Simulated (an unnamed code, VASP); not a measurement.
# Cross-check of Pt2SeS between VASP and the unnamed code, part 2 of 3

One calculation is typed for both programs; each brings its own data sets. How far apart do they land? The cell is generated by rule, not measured, and may not be a known phase. The cell is taken from a series of runs on this material, whose earlier steps may have relaxed, scaled, displaced or heated it; both programs get it as it stands.

VASP 6.6.1 and the unnamed code.

So far: The starting structure; VASP: zone-centre phonons, LDA.

## Step 2: VASP: zone-centre phonons, LDA (continued)

Level of this step: LDA; plane waves and PAW (Pt, S, Se); invented cell (VASP).

OUTCAR, selected parts (step 2):

```text
ion  position               nearest neighbor table
   1  0.000  0.500  0.011-   3 2.31   3 2.31   4 2.40   4 2.40
   2  0.500  0.000  0.489-   3 2.31   3 2.31   4 2.40   4 2.40
   3  0.000  0.000  0.250-   1 2.31   2 2.31   1 2.31   2 2.31
   4  0.000  0.000  0.750-   1 2.40   2 2.40   1 2.40   2 2.40

  LATTYP: Found a simple tetragonal cell.
 ALAT       =     3.5271250522
 C/A-ratio  =     1.7619057366

 Subroutine GETGRP returns: Found  8 space group operations
 (whereof  4 operations were pure point group operations)

The static configuration has the point symmetry C_2v.
 The point group associated with its full space group is D_2d.

 Found     60 irreducible k-points:

   k-points           NKPTS =     60   k-points in BZ     NKDIM =     60   number of bands    NBANDS=     22

   dimension x,y,z NGX =    28 NGY =   28 NGZ =   48
   dimension x,y,z NGXF=    56 NGYF=   56 NGZF=   96

   ENCUT  =  500.0 eV  36.75 Ry    6.06 a.u.   6.43  6.43 11.33*2*pi/ulx,y,z

   NELECT =      32.0000    total number of electrons

 k-points in reciprocal lattice and weights: Automatic mesh
   0.00000000  0.00000000  0.00000000       0.003
   0.12500000  0.00000000  0.00000000       0.010
   0.25000000  0.00000000  0.00000000       0.010
   0.37500000  0.00000000  0.00000000       0.010
   0.50000000  0.00000000  0.00000000       0.005
   0.12500000  0.12500000  0.00000000       0.010
   0.25000000  0.12500000  0.00000000       0.021
   0.37500000  0.12500000  0.00000000       0.021
   0.50000000  0.12500000  0.00000000       0.010
[...]
0.50000000  0.37500000  0.50000000       0.010
   0.50000000  0.50000000  0.50000000       0.003

 average (electrostatic) potential at core
       1 -67.4675       2 -67.4675       3 -86.6235       4 -58.8000

 POSITION                                       TOTAL-FORCE (eV/Angst)
 -----------------------------------------------------------------------------------
      0.00000      1.76356      0.06794         0.000000      0.000000      0.010977
      1.76356      0.00000      3.03929         0.000000      0.000000     -0.010977
      0.00000      0.00000      1.55362         0.000000      0.000000      0.000000
      0.00000      0.00000      4.66085         0.000000      0.000000      0.000000
 -----------------------------------------------------------------------------------
    total drift:                                0.000000      0.000000     -0.000000

 MACROSCOPIC STATIC DIELECTRIC TENSOR (including local field effects in DFT)
 ------------------------------------------------------
          14.692805     0.000000     0.000000
           0.000000    14.692805     0.000000
           0.000000     0.000000    23.609875
 ------------------------------------------------------

 PIEZOELECTRIC TENSOR (including local field effects)  for field in x, y, z        (C/m^2)
          XX          YY          ZZ          XY          YZ          ZX
  --------------------------------------------------------------------------------
  x     0.00000     0.00000     0.00000     0.00000     0.00000     0.04438
  y     0.00000     0.00000     0.00000     0.00000    -0.04438     0.00000
  z     0.03663    -0.03663    -0.00000     0.00000     0.00000     0.00000

 BORN EFFECTIVE CHARGES (including local field effects) (in |e|, cummulative output)
 ---------------------------------------------------------------------------------
 ion    1
    1    -2.22460     0.00000     0.00000
    2     0.00000     0.40820     0.00000
    3     0.00000     0.00000    -0.99537
 ion    2
    1     0.40820     0.00000     0.00000
    2     0.00000    -2.22460     0.00000
    3     0.00000     0.00000    -0.99537
 ion    3
    1     0.68752     0.00000     0.00000
    2     0.00000     0.68752     0.00000
    3     0.00000     0.00000     1.16260
 ion    4
    1     1.12889     0.00000     0.00000
    2     0.00000     1.12889     0.00000
    3     0.00000     0.00000     0.82813

 Eigenvectors and eigenvalues of the dynamical matrix
 ----------------------------------------------------

   1 f  =   13.272580 THz    83.394082 2PiTHz  442.725626 cm-1    54.890957 meV
             X         Y         Z           dx          dy          dz
      0.000000  1.763563  0.067941    -0.000000    0.000000    0.144955
      1.763563  0.000000  3.039290    -0.000000    0.000000    0.144955
      0.000000  0.000000  1.553615     0.000000   -0.000000   -0.965653
      0.000000  0.000000  4.660846     0.000000    0.000000    0.159659

   2 f  =   11.120897 THz    69.874659 2PiTHz  370.953209 cm-1    45.992316 meV
             X         Y         Z           dx          dy          dz
      0.000000  1.763563  0.067941    -0.122409   -0.152711    0.000000
      1.763563  0.000000  3.039290    -0.342504   -0.054578    0.000000
      0.000000  0.000000  1.553615     0.809788    0.361056    0.000000
      0.000000  0.000000  4.660846     0.214759    0.095754   -0.000000

   3 f  =   11.120897 THz    69.874659 2PiTHz  370.953209 cm-1    45.992316 meV
             X         Y         Z           dx          dy          dz
      0.000000  1.763563  0.067941    -0.054578    0.342504   -0.000000
      1.763563  0.000000  3.039290    -0.152711    0.122409   -0.000000
      0.000000  0.000000  1.553615     0.361056   -0.809788    0.000000
      0.000000  0.000000  4.660846     0.095754   -0.214759   -0.000000

   4 f  =    8.819737 THz    55.416045 2PiTHz  294.194773 cm-1    36.475487 meV
             X         Y         Z           dx          dy          dz
      0.000000  1.763563  0.067941    -0.000000   -0.000000    0.299528
      1.763563  0.000000  3.039290    -0.000000   -0.000000    0.299528
      0.000000  0.000000  1.553615    -0.000000   -0.000000   -0.059523
      0.000000  0.000000  4.660846     0.000000    0.000000   -0.903893

   5 f  =    7.023717 THz    44.131316 2PiTHz  234.285984 cm-1    29.047747 meV
             X         Y         Z           dx          dy          dz
      0.000000  1.763563  0.067941    -0.016718    0.320051   -0.000000
      1.763563  0.000000  3.039290    -0.088148    0.060702   -0.000000
      0.000000  0.000000  1.553615    -0.100494    0.364877   -0.000000
      0.000000  0.000000  4.660846     0.228820   -0.830807   -0.000000

   6 f  =    7.023717 THz    44.131316 2PiTHz  234.285984 cm-1    29.047747 meV
             X         Y         Z           dx          dy          dz
      0.000000  1.763563  0.067941     0.060702    0.088148   -0.000000
      1.763563  0.000000  3.039290     0.320051    0.016718   -0.000000
      0.000000  0.000000  1.553615     0.364877    0.100494   -0.000000
      0.000000  0.000000  4.660846    -0.830807   -0.228820   -0.000000

   7 f  =    5.024382 THz    31.569125 2PiTHz  167.595354 cm-1    20.779166 meV
             X         Y         Z           dx          dy          dz
      0.000000  1.763563  0.067941     0.000000    0.000000   -0.707107
      1.763563  0.000000  3.039290    -0.000000   -0.000000    0.707107
      0.000000  0.000000  1.553615    -0.000000   -0.000000    0.000000
      0.000000  0.000000  4.660846    -0.000000    0.000000   -0.000000

   8 f  =    2.961538 THz    18.607889 2PiTHz   98.786260 cm-1    12.247930 meV
             X         Y         Z           dx          dy          dz
      0.000000  1.763563  0.067941     0.355625   -0.531742   -0.000000
      1.763563  0.000000  3.039290    -0.278164    0.679817   -0.000000
      0.000000  0.000000  1.553615    -0.037947   -0.072539   -0.000000
      0.000000  0.000000  4.660846    -0.097839   -0.187031   -0.000000

   9 f  =    2.961538 THz    18.607889 2PiTHz   98.786260 cm-1    12.247930 meV
             X         Y         Z           dx          dy          dz
      0.000000  1.763563  0.067941     0.679817    0.278164    0.000000
      1.763563  0.000000  3.039290    -0.531742   -0.355625   -0.000000
      0.000000  0.000000  1.553615    -0.072539    0.037947   -0.000000
      0.000000  0.000000  4.660846    -0.187031    0.097839    0.000000

  10 f/i=    0.000779 THz     0.004894 2PiTHz    0.025984 cm-1     0.003222 meV
             X         Y         Z           dx          dy          dz
      0.000000  1.763563  0.067941    -0.000000   -0.000000   -0.623916
      1.763563  0.000000  3.039290    -0.000000   -0.000000   -0.623916
      0.000000  0.000000  1.553615    -0.000000   -0.000000   -0.252926
      0.000000  0.000000  4.660846    -0.000000   -0.000000   -0.396845

  11 f/i=    0.000901 THz     0.005664 2PiTHz    0.030069 cm-1     0.003728 meV
             X         Y         Z           dx          dy          dz
      0.000000  1.763563  0.067941    -0.505031    0.366407   -0.000000
      1.763563  0.000000  3.039290    -0.504766    0.366600   -0.000000
      0.000000  0.000000  1.553615    -0.204644    0.148551   -0.000000
      0.000000  0.000000  4.660846    -0.321227    0.233177   -0.000000

  12 f/i=    0.000901 THz     0.005664 2PiTHz    0.030069 cm-1     0.003728 meV
             X         Y         Z           dx          dy          dz
      0.000000  1.763563  0.067941     0.366600    0.504766   -0.000000
      1.763563  0.000000  3.039290     0.366407    0.505031   -0.000000
      0.000000  0.000000  1.553615     0.148551    0.204644   -0.000000
      0.000000  0.000000  4.660846     0.233177    0.321227   -0.000000

 MACROSCOPIC STATIC DIELECTRIC TENSOR IONIC CONTRIBUTION
 ------------------------------------------------------
           2.180215     0.000000     0.000000
           0.000000     2.180215    -0.000000
           0.000000    -0.000000     0.277604
 ------------------------------------------------------

 ELASTIC MODULI CONTR FROM IONIC RELAXATION (kBar)
 Direction    XX          YY          ZZ          XY          YZ          ZX
 --------------------------------------------------------------------------------
 XX        -476.3116    470.7530     -1.7222      0.0000     -0.0000      0.0000
 YY         470.7530   -476.3116     -1.7222      0.0000      0.0000     -0.0000
 ZZ          -1.7222     -1.7222     -1.0672      0.0000     -0.0000     -0.0000
 XY           0.0000      0.0000      0.0000      0.0000      0.0000      0.0000
 YZ          -0.0000      0.0000     -0.0000      0.0000  -1019.9151      0.0000
 ZX           0.0000     -0.0000     -0.0000      0.0000      0.0000   -922.1020
 --------------------------------------------------------------------------------

 PIEZOELECTRIC TENSOR IONIC CONTR  for field in x, y, z        (C/m^2)
          XX          YY          ZZ          XY          YZ          ZX
  --------------------------------------------------------------------------------
  x     0.00000    -0.00000     0.00000     0.00000     0.00000    -0.17391
  y     0.00000    -0.00000    -0.00000     0.00000     0.17746    -0.00000
  z     0.01655    -0.01655    -0.00000     0.00000    -0.00000    -0.00000
```

## Rerun: too coarse a k mesh for the dielectric tensor

The dielectric tensor of VASP's phonon run of Pt2SeS at LDA comes from a 8×8×6 mesh. It converges far more slowly with the k mesh than the energy does, because the transitions with the least energy weigh most and often lie in a small part of the zone. VASP doesn't warn of that, so only denser meshes can show it.

The rerun has a denser mesh (without the modes, to save time). Changes to INCAR:

```diff
-IBRION = 8
-KPAR = 2
+KPAR = 16
```

KPOINTS:

```
Automatic mesh
0
Gamma
16 16 12
0 0 0
```

KPAR shares the k points among the ranks. The runs of the test:

| run | k mesh | ε∞ xx | ε∞ zz | Born charge zz of the first Pt (e) | Born charge zz of the first S (e) |
| --- | --- | --- | --- | --- | --- |
| first run | 8×8×6 | 14.693 | 23.610 | -0.995 | 1.163 |
| the same again | 8×8×6 | 14.693 | 23.610 | -0.995 | 1.163 |
| test | 12×12×9 | 14.123 | 22.071 | -1.058 | 1.224 |
| rerun | 16×16×12 | 14.000 | 22.255 | -1.051 | 1.216 |

The last two rows agree within 0.184 in ε∞ and 0.009 e, so these results are converged in this setting to about that. The first run was on 2 MPI ranks of Intel Xeon Platinum 8375C at 2.90GHz (Ice Lake), shared host. The new runs used another build of VASP 6.6.1, on 16 MPI ranks of AMD EPYC (Zen 3) in a virtual machine, shared host.

ε∞ xx goes from 14.693 to 14.000 (-4.7 %), ε∞ zz goes from 23.610 to 22.255 (-5.7 %) and the Born charge zz of the first Pt goes from -0.995 to -1.051 e (+5.6 %). These values supersede the first ones. Other numbers and conclusions that rest on the first run may be off too.

(Part 2 of 3 ends here.)

[Lines on the potential files, build, host, timing and source positions are cut from VASP's logs without a mark.]

[Logs are printed without paths, hosts, clocks, repeated set-up lines and the standing remarks that a program may print on its own settings, such as how far it seeks lower states.]

[Hosts, paths, dates, database ids (printed as entryN), source tags and the programs' standing remarks are cut or masked in the printed files.]
